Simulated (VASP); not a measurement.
# Gd3Ga (Pm-3m) in VASP: further runs

The runs below take Gd3Ga through single point, with PBEsol.

All numbers are computed with VASP 6.6.1; they aren't measurements. Logs are shortened: lines on timing, memory, paths and dates and some standing lists are left out, and cuts for length are marked.

### Step 1. The cell of the first run

The structure is cubic, space group Pm-3m (No. 221). Conventional cell: a = 4.759 Å, b = 4.759 Å, c = 4.759 Å, α = 90.00°, β = 90.00°, γ = 90.00°. Gd (site symmetry 4/mmm) has 8 Gd at 3.37 Å and 4 Ga at 3.37 Å within 4.4 Å. Within 4.4 Å of Ga (site symmetry m-3m) lie 12 Gd at 3.37 Å.

### Step 2. Single point, PBEsol, collinear spin, ferromagnetic start

The input, INCAR:

```
SYSTEM = Gd3Ga
PREC = Accurate
ENCUT = 520
EDIFF = 1E-6
ISMEAR = -1
SIGMA = 0.15
LREAL = .FALSE.
LASPH = .TRUE.
NELM = 150
ALGO = Normal
ISIF = 2
LWAVE = .FALSE.
LCHARG = .FALSE.
ISPIN = 2
MAGMOM = 7 7 7 0
LORBIT = 11
LMAXMIX = 6
GGA = PS
NBANDS = 46
```

The input, KPOINTS:

```
regular mesh
0
G
  2 2 2
  0 0 0
```

The input, POSCAR:

```
Gd3Ga
1.0
    4.7590367300      0.0000000000      0.0000000000
    0.0000000000      4.7590367300      0.0000000000
    0.0000000000      0.0000000000      4.7590367300
Gd Ga
3 1
Direct
    0.0000000000      0.5000000000      0.5000000000
    0.5000000000      0.0000000000      0.5000000000
    0.5000000000      0.5000000000      0.0000000000
    0.0000000000      0.0000000000      0.0000000000
```

Potentials or basis: VASP PAW PBE potentials, release 64 (Gd, Ga_d).

Launch:

```sh
> cat potpaw_PBE.64/Gd/POTCAR potpaw_PBE.64/Ga_d/POTCAR > POTCAR
> mpirun -np 1 vasp_std > vasp.out
```

OUTCAR:

```text
SYSTEM = Gd3Ga
   PREC = Accurate
   ENCUT = 520
   EDIFF = 1E-6
   ISMEAR = -1
   LREAL = .FALSE.
   LASPH = .TRUE.
   NELM = 150
   ISIF = 2
   ISPIN = 2
   LORBIT = 11
   GGA = PS

 ion  position               nearest neighbor table
   1  0.000  0.500  0.500-   2 3.37   3 3.37   3 3.37   2 3.37   2 3.37   3 3.37   3 3.37   2 3.37

   2  0.500  0.000  0.500-   1 3.37   3 3.37   3 3.37   1 3.37   3 3.37   3 3.37   1 3.37   1 3.37

   3  0.500  0.500  0.000-   1 3.37   2 3.37   1 3.37   2 3.37   2 3.37   2 3.37   1 3.37   1 3.37

   4  0.000  0.000  0.000-

  LATTYP: Found a simple cubic cell.
 ALAT       =     4.7590367300

  Lattice vectors:

 A1 = (   4.7590367300,   0.0000000000,   0.0000000000)
 A2 = (   0.0000000000,   4.7590367300,   0.0000000000)
 A3 = (   0.0000000000,   0.0000000000,   4.7590367300)

Analysis of symmetry for initial positions (statically):
=====================================================================
 Subroutine PRICEL returns:
 Original cell was already a primitive cell.

 Routine SETGRP: Setting up the symmetry group for a
 simple cubic supercell.

 Subroutine GETGRP returns: Found 48 space group operations
 (whereof 48 operations were pure point group operations)
 out of a pool of 48 trial point group operations.

The static configuration has the point symmetry O_h .

Analysis of symmetry for dynamics (positions and initial velocities):
=====================================================================
 Subroutine PRICEL returns:
 Original cell was already a primitive cell.

 Routine SETGRP: Setting up the symmetry group for a
 simple cubic supercell.

 Subroutine GETGRP returns: Found 48 space group operations
 (whereof 48 operations were pure point group operations)
 out of a pool of 48 trial point group operations.

The dynamic configuration has the point symmetry O_h .

Analysis of structural, dynamic, and magnetic symmetry:
=====================================================================
 Subroutine PRICEL returns:
 Original cell was already a primitive cell.

 Routine SETGRP: Setting up the symmetry group for a
 simple cubic supercell.

 Subroutine GETGRP returns: Found 48 space group operations
 (whereof 48 operations were pure point group operations)
 out of a pool of 48 trial point group operations.

The overall configuration has the point symmetry O_h .

 Subroutine INISYM returns: Found 48 space group operations
 (whereof 48 operations are pure point group operations),
 and found     1 'primitive' translations
[... 107 lines left out ...]
   LEPSILON=     F    determine dielectric tensor
   LRPA    =     F    only Hartree local field effects (RPA)
 spin polarized calculation
  energy-cutoff  :      520.00
  volume of cell :      107.78
 maximum number of plane-waves:      2945
 NGX is ok and might be reduce to    36
   NGX = 17   NGY = 17   NGZ = 17

 number of electron      66.9999983 magnetization      21.6999823

 Free energy of the ion-electron system (eV)
  ---------------------------------------------------
  ext. energy  EPLUGINS =         0.00000000
  ---------------------------------------------------
  free energy    TOTEN  =       -40.60150951 eV

  energy without entropy =      -40.12790024  energy(sigma->0) =      -40.36470487

 E-fermi :   3.6495     XC(G=0): -10.6981

 val. band max:        3.5601464575   @ k =   0.5000   0.5000   0.0000
 cond. band min:       3.6548922110   @ k =   0.5000   0.5000   0.0000
 fundamental gap:      0.0947457534
 Fermi energy:         3.6494977966

 spin component 1

 k-point     1 :       0.0000    0.0000    0.0000
  band No.  band energies     occupation
      1     -41.3471      1.00000
      2     -41.1980      1.00000
      3     -41.1980      1.00000
      4     -19.1765      1.00000
      5     -19.1765      1.00000
      6     -19.1765      1.00000
[... 181 lines left out ...]
     44       3.2567      0.93205
     45       3.2567      0.93205
 Fermi energy:         3.6494977966

 spin component 2

 k-point     1 :       0.0000    0.0000    0.0000
  band No.  band energies     occupation
      1     -38.2263      1.00000
      2     -38.0426      1.00000
      3     -38.0426      1.00000
      4     -16.9932      1.00000
      5     -16.9932      1.00000
      6     -16.9932      1.00000
[... 181 lines left out ...]
     44       4.7542      0.00063
     45       4.7542      0.00063
 [bands above 45 left out]

------------------------ aborting loop because EDIFF is reached ----------------------------------------

  FORCE on cell =-STRESS in cart. coord.  units (eV):
  Direction    XX          YY          ZZ          XY          YZ          ZX
  --------------------------------------------------------------------------------------
  -------------------------------------------------------------------------------------
  Total       -1.4004470     -1.4004470     -1.4004470     -0.0000000     -0.0000000      0.0000000
  in kB      -20.8170927    -20.8170927    -20.8170927     -0.0000000     -0.0000000      0.0000000
  external PRESSURE =     -20.8170927 kB  Pullay stress =       0.0000000 kB

 VOLUME and BASIS-vectors are now :
 -----------------------------------------------------------------------------
  energy-cutoff  :      520.00
  volume of cell :      107.78
      direct lattice vectors                 reciprocal lattice vectors
     4.759036730  0.000000000  0.000000000     0.210126556  0.000000000  0.000000000
     0.000000000  4.759036730  0.000000000     0.000000000  0.210126556  0.000000000
     0.000000000  0.000000000  4.759036730     0.000000000  0.000000000  0.210126556

 POSITION                                       TOTAL-FORCE (eV/Angst)
 -----------------------------------------------------------------------------------
      0.00000      2.37952      2.37952         0.000000      0.000000      0.000000
      2.37952      0.00000      2.37952         0.000000      0.000000      0.000000
      2.37952      2.37952      0.00000         0.000000      0.000000      0.000000
      0.00000      0.00000      0.00000         0.000000      0.000000      0.000000
 -----------------------------------------------------------------------------------
    total drift:                               -0.000000      0.000000      0.000000

  FREE ENERGIE OF THE ION-ELECTRON SYSTEM (eV)
  ---------------------------------------------------
  free  energy   TOTEN  =       -40.6015095102 eV

  energy  without entropy=      -40.1279002365  energy(sigma->0) =      -40.36470487

 total charge

# of ion       s       p       d       f       tot
--------------------------------------------------
    1        2.060   5.547   0.625   7.024  15.256
    2        2.060   5.547   0.625   7.024  15.256
    3        2.060   5.547   0.625   7.024  15.256
    4        0.891   0.731   9.919   0.000  11.542
--------------------------------------------------
tot          7.071  17.373  11.793  21.073  57.310

 magnetization (x)

# of ion       s       p       d       f       tot
--------------------------------------------------
    1        0.007  -0.057   0.151   6.750   6.852
    2        0.007  -0.057   0.151   6.750   6.852
    3        0.007  -0.057   0.151   6.750   6.852
    4       -0.022  -0.035   0.001   0.000  -0.056
--------------------------------------------------
tot          0.000  -0.206   0.454  20.250  20.499
```

OSZICAR:

```text
N       E                     dE             d eps       ncg     rms          rms(c)
DAV:   1     0.645530932710E+03    0.64553E+03   -0.21162E+04  1038   0.721E+03
[... 41 lines left out ...]
DAV:  43    -0.406015708948E+02    0.58667E-04   -0.10512E-04  1268   0.145E-01    0.938E-01
DAV:  44    -0.406015165669E+02    0.54328E-04   -0.95995E-05  1080   0.170E-01    0.883E-01
DAV:  45    -0.406015049881E+02    0.11579E-04   -0.48726E-05  1322   0.784E-02    0.849E-01
DAV:  46    -0.406015116813E+02   -0.66932E-05   -0.18804E-05  1148   0.600E-02    0.785E-01
DAV:  47    -0.406015115868E+02    0.94509E-07   -0.16980E-05   948   0.613E-02    0.770E-01
DAV:  48    -0.406015096968E+02    0.18900E-05   -0.66660E-06   910   0.422E-02    0.737E-01
DAV:  49    -0.406015095102E+02    0.18652E-06   -0.29250E-06   686   0.299E-02
   1 F= -.40601510E+02 E0= -.40364705E+02  d E =-.473609E+00  mag=    21.6997
```

Wall time 5.2 min (1 thread of Oxide Virtual Turin-like, shared host); peak memory 0.23 GiB.

Results:

| Quantity | Value |
| --- | --- |
| Free energy | -40.6015 eV |
| Pressure | -2.1 GPa |
| Net moment | 21.70 μB per cell |
| Site moments | Gd +6.85; Ga -0.06 μB |
| Valence electrons inside the program's atomic spheres | Gd 15.26; Ga 11.54 |

Caveat: the k points lie up to 0.66 Å⁻¹ apart; the highest band isn't always empty, so the run may have too few bands; the PAW data sets were made with another functional, which shifts forces and pressure a little; spin-orbit coupling is left out, which moves the levels of the heavy elements; semilocal functionals describe open f shells poorly, which spoils levels, moments and volumes. The state reached can hang on the start; a lower one may exist.

### Step 3. Single point, PBEsol, collinear spin, ferromagnetic start

The input, INCAR:

```
  ALGO = Normal
  EDIFF = 1E-6
  ENCUT = 520
  GGA = PS
  ISIF = 2
  ISMEAR = -1
  ISPIN = 2
  LASPH = True
  LCHARG = True
  LELF = True
  LMAXMIX = 6
  LORBIT = 11
  LREAL = False
  LVHAR = True
  LWAVE = False
  MAGMOM = 7 7 7 0
  NBANDS = 46
  NELM = 150
  PREC = Accurate
  SIGMA = 0.15
```

The input, KPOINTS:

```
k-points
0
Gamma
  3 3 3
```

POSCAR is that of step 2.

Potentials or basis: VASP PAW PBE potentials, release 64 (Gd, Ga_d).

Launch:

```sh
> cat potpaw_PBE.64/Gd/POTCAR potpaw_PBE.64/Ga_d/POTCAR > POTCAR
> mpirun -np 1 vasp_std > vasp.out
```

It took 8.3 min on 1 thread of Oxide Virtual Turin-like, shared host; peak memory 0.24 GiB.

Results (log left out):

```yaml
Free_energy: -40.8140 eV
Pressure: -2.5 GPa
Net_moment: 22.32 μB per cell
Site_moments: Gd +6.94; Ga -0.05 μB
Valence_electrons_inside_the_program's_atomic_spheres: Gd 15.25; Ga 11.54
```

Levels at points of the mesh, in eV from the Fermi level:
Spin up:
| k point | band 41 | band 42 | band 43 | band 44 | band 45 | band 46 |
| --- | --- | --- | --- | --- | --- | --- |
| (0.00, 0.00, 0.00) | -1.37 | -1.37 | -1.09 | -1.09 | -1.09 | 1.08 |
Spin down:
| k point | band 20 | band 21 | band 22 | band 23 | band 24 | band 25 |
| --- | --- | --- | --- | --- | --- | --- |
| (0.00, 0.00, 0.00) | -0.53 | -0.53 | -0.03 | -0.03 | -0.03 | 0.34 |

Caveat: the k points lie up to 0.44 Å⁻¹ apart; the highest band isn't always empty, so the run may have too few bands; the PAW data sets were made with another functional, which shifts forces and pressure a little; spin-orbit coupling is left out, which moves the levels of the heavy elements; semilocal functionals describe open f shells poorly, which spoils levels, moments and volumes.

### Step 4. Single point, PBEsol, collinear spin, ferromagnetic start

The input, INCAR:

```
SYSTEM = Gd3Ga
PREC = Accurate ; ENCUT = 520
EDIFF = 1E-6 ; ISMEAR = -1
SIGMA = 0.15 ; LREAL = .False.
LASPH = .True. ; NELM = 150
ALGO = Normal ; ISIF = 2
LWAVE = .False. ; LCHARG = .False.
ISPIN = 2 ; MAGMOM = 7 7 7 0
LORBIT = 11 ; LMAXMIX = 6
GGA = PS ; NBANDS = 46
```

The input, KPOINTS:

```
Automatic mesh
0
Gamma
  4 4 4
  0 0 0
```

POSCAR is that of step 3.

Potentials or basis: VASP PAW PBE potentials, release 64 (Gd, Ga_d).

Launch:

```sh
> cat potpaw_PBE.64/Gd/POTCAR potpaw_PBE.64/Ga_d/POTCAR > POTCAR
> mpirun -np 1 vasp_std > vasp.out
```

OUTCAR:

```text
SYSTEM = Gd3Ga
   PREC = Accurate
   ENCUT = 520
   EDIFF = 1E-6
   ISMEAR = -1
   LREAL = .False.
   LASPH = .True.
   NELM = 150
   ISIF = 2
   ISPIN = 2
   LORBIT = 11
   GGA = PS

 ion  position               nearest neighbor table
   1  0.000  0.500  0.500-   2 3.37   3 3.37   3 3.37   2 3.37   2 3.37   3 3.37   3 3.37   2 3.37

   2  0.500  0.000  0.500-   1 3.37   3 3.37   3 3.37   1 3.37   3 3.37   3 3.37   1 3.37   1 3.37

   3  0.500  0.500  0.000-   1 3.37   2 3.37   1 3.37   2 3.37   2 3.37   2 3.37   1 3.37   1 3.37

   4  0.000  0.000  0.000-

  LATTYP: Found a simple cubic cell.
 ALAT       =     4.7590367300

  Lattice vectors:

 A1 = (   4.7590367300,   0.0000000000,   0.0000000000)
 A2 = (   0.0000000000,   4.7590367300,   0.0000000000)
 A3 = (   0.0000000000,   0.0000000000,   4.7590367300)

Analysis of symmetry for initial positions (statically):
=====================================================================
 Subroutine PRICEL returns:
 Original cell was already a primitive cell.
[... 1151 lines left out ...]
  -------------------------------------------------------------------------------------
  Total       -1.4816063     -1.4816063     -1.4816063      0.0000000     -0.0000000      0.0000000
  in kB      -22.0234939    -22.0234939    -22.0234939      0.0000000     -0.0000000      0.0000000
  external PRESSURE =     -22.0234939 kB  Pullay stress =       0.0000000 kB

 VOLUME and BASIS-vectors are now :
 -----------------------------------------------------------------------------
  energy-cutoff  :      520.00
  volume of cell :      107.78
      direct lattice vectors                 reciprocal lattice vectors
     4.759036730  0.000000000  0.000000000     0.210126556  0.000000000  0.000000000
     0.000000000  4.759036730  0.000000000     0.000000000  0.210126556  0.000000000
     0.000000000  0.000000000  4.759036730     0.000000000  0.000000000  0.210126556

 POSITION                                       TOTAL-FORCE (eV/Angst)
 -----------------------------------------------------------------------------------
      0.00000      2.37952      2.37952         0.000000      0.000000      0.000000
      2.37952      0.00000      2.37952         0.000000      0.000000      0.000000
      2.37952      2.37952      0.00000         0.000000      0.000000      0.000000
      0.00000      0.00000      0.00000         0.000000      0.000000      0.000000
 -----------------------------------------------------------------------------------
    total drift:                                0.000000      0.000000      0.000000

  FREE ENERGIE OF THE ION-ELECTRON SYSTEM (eV)
  ---------------------------------------------------
  free  energy   TOTEN  =       -40.7860872159 eV

  energy  without entropy=      -40.3563431277  energy(sigma->0) =      -40.57121517

 total charge

# of ion       s       p       d       f       tot
--------------------------------------------------
    1        2.063   5.547   0.624   7.015  15.248
    2        2.063   5.547   0.624   7.015  15.248
    3        2.063   5.547   0.624   7.015  15.248
    4        0.900   0.727   9.920   0.000  11.547
--------------------------------------------------
tot          7.090  17.368  11.790  21.044  57.293

 magnetization (x)

# of ion       s       p       d       f       tot
--------------------------------------------------
    1        0.010  -0.057   0.219   6.765   6.938
    2        0.010  -0.057   0.219   6.765   6.938
    3        0.010  -0.057   0.219   6.765   6.938
    4       -0.025  -0.047   0.008   0.000  -0.064
--------------------------------------------------
tot          0.006  -0.218   0.665  20.296  20.750
```

OSZICAR:

```text
N       E                     dE             d eps       ncg     rms          rms(c)
DAV:   1     0.642497772302E+03    0.64250E+03   -0.21602E+04  2584   0.716E+03
DAV:   2     0.184738731021E+03   -0.45776E+03   -0.38662E+03  2760   0.729E+02
[... 44 lines left out ...]
DAV:  47    -0.407860847490E+02   -0.42503E-04   -0.44448E-04  3248   0.879E-02    0.143E-01
DAV:  48    -0.407860996686E+02   -0.14920E-04   -0.36604E-05  2908   0.975E-02    0.105E-01
DAV:  49    -0.407860982864E+02    0.13822E-05   -0.77541E-06  2218   0.222E-02    0.649E-02
DAV:  50    -0.407860897765E+02    0.85099E-05   -0.76475E-06  2586   0.478E-02    0.434E-02
DAV:  51    -0.407860880895E+02    0.16870E-05   -0.29476E-05  2790   0.984E-02    0.618E-02
DAV:  52    -0.407860872470E+02    0.84248E-06   -0.13322E-05  2606   0.562E-02    0.247E-02
DAV:  53    -0.407860872159E+02    0.31139E-07   -0.17464E-06  1426   0.154E-02
   1 F= -.40786087E+02 E0= -.40571215E+02  d E =-.429744E+00  mag=    22.2528
```

stdout:

```text
POSCAR found type information on POSCAR GdGa
 POSCAR found :  2 types and       4 ions
 scaLAPACK will be used
 -----------------------------------------------------------------------------
[... 28 lines left out ...]
|     a few unoccupied bands to accelerate the convergence of                 |
|     molecular-dynamics runs (even for insulators or semiconductors),        |
|     since the presence of unoccupied bands improves wavefunction            |
|     prediction and helps to suppress 'band-crossings'.                      |
|                                                                             |
 -----------------------------------------------------------------------------
```

Wall time 13 min (1 thread of Oxide Virtual Turin-like, shared host); peak memory 0.26 GiB.

What came out:

```yaml
Free_energy: -40.7861 eV
Pressure: -2.2 GPa
Net_moment: 22.25 μB per cell
Site_moments: Gd +6.94; Ga -0.06 μB
Valence_electrons_inside_the_program's_atomic_spheres: Gd 15.25; Ga 11.55
```

Caveat: the highest band isn't always empty, so the run may have too few bands; the PAW data sets were made with another functional, which shifts forces and pressure a little; spin-orbit coupling is left out, which moves the levels of the heavy elements; semilocal functionals describe open f shells poorly, which spoils levels, moments and volumes. The state reached can hang on the start; a lower one may exist.

### Step 5. Overview

| k mesh | gap on the mesh (eV) | pressure (GPa) | moment (μB) |
| --- | --- | --- | --- |
| 2 × 2 × 2 | none | -2.1 | 21.70 |
| 3 × 3 × 3 | none | -2.5 | 22.32 |
| 4 × 4 × 4 | none | -2.2 | 22.25 |

Alike in all rows: task single point; level PBEsol; potentials or basis VASP PAW PBE potentials, release 64 (Gd, Ga_d); spin collinear, ferromagnetic start; cell as given; cutoff (eV) 520; smearing fermi-dirac 0.15 eV.

Caveats: some runs use coarse meshes; the highest band isn't always empty, so the run may have too few bands; the PAW data sets were made with another functional, which shifts forces and pressure a little; spin-orbit coupling is left out, which moves the levels of the heavy elements; semilocal functionals describe open f shells poorly, which spoils levels, moments and volumes.

Absolute energies hang on the potentials; compare differences alone.

The gap in the log of VASP goes by the Fermi energy; the results here count the filled bands.

A second look at the settings:

The output of one of the VASP runs behind these results (Gd3Ga, PBEsol, 4×4×4 mesh) holds a warning:

```
Your highest band is occupied at some k-points! Unless you are
performing a calculation for an insulator or semiconductor, without
unoccupied bands, you have included TOO FEW BANDS!! Please increase
the parameter NBANDS in file INCAR to ensure that the highest band
is unoccupied at all k-points. It is always recommended to include
a few unoccupied bands to accelerate the convergence of
molecular-dynamics runs (even for insulators or semiconductors),
since the presence of unoccupied bands improves wavefunction
prediction and helps to suppress 'band-crossings'.
```

With 46 bands the highest one wasn't always empty. A run without an empty band can't tell whether further states should be occupied, and if they should, its results are off.

The run was repeated with this line in the INCAR, all else as before:

```
NBANDS = 65
```

The warning no longer appears.

|  | first run | second run |
| --- | --- | --- |
| energy per atom, σ → 0 (eV) | -10.1428 | -10.1426 |
| pressure (GPa) | -2.20 | -2.29 |
| size of the cell's net moment (μB) | 22.25 | 22.26 |

Here the values hardly move, which could only be known by checking.

Both runs used VASP 6.6.1, the later one in a build with local bug fixes. The second took 5.9 min on one core of an Intel Xeon 6975P-C, on a shared host.
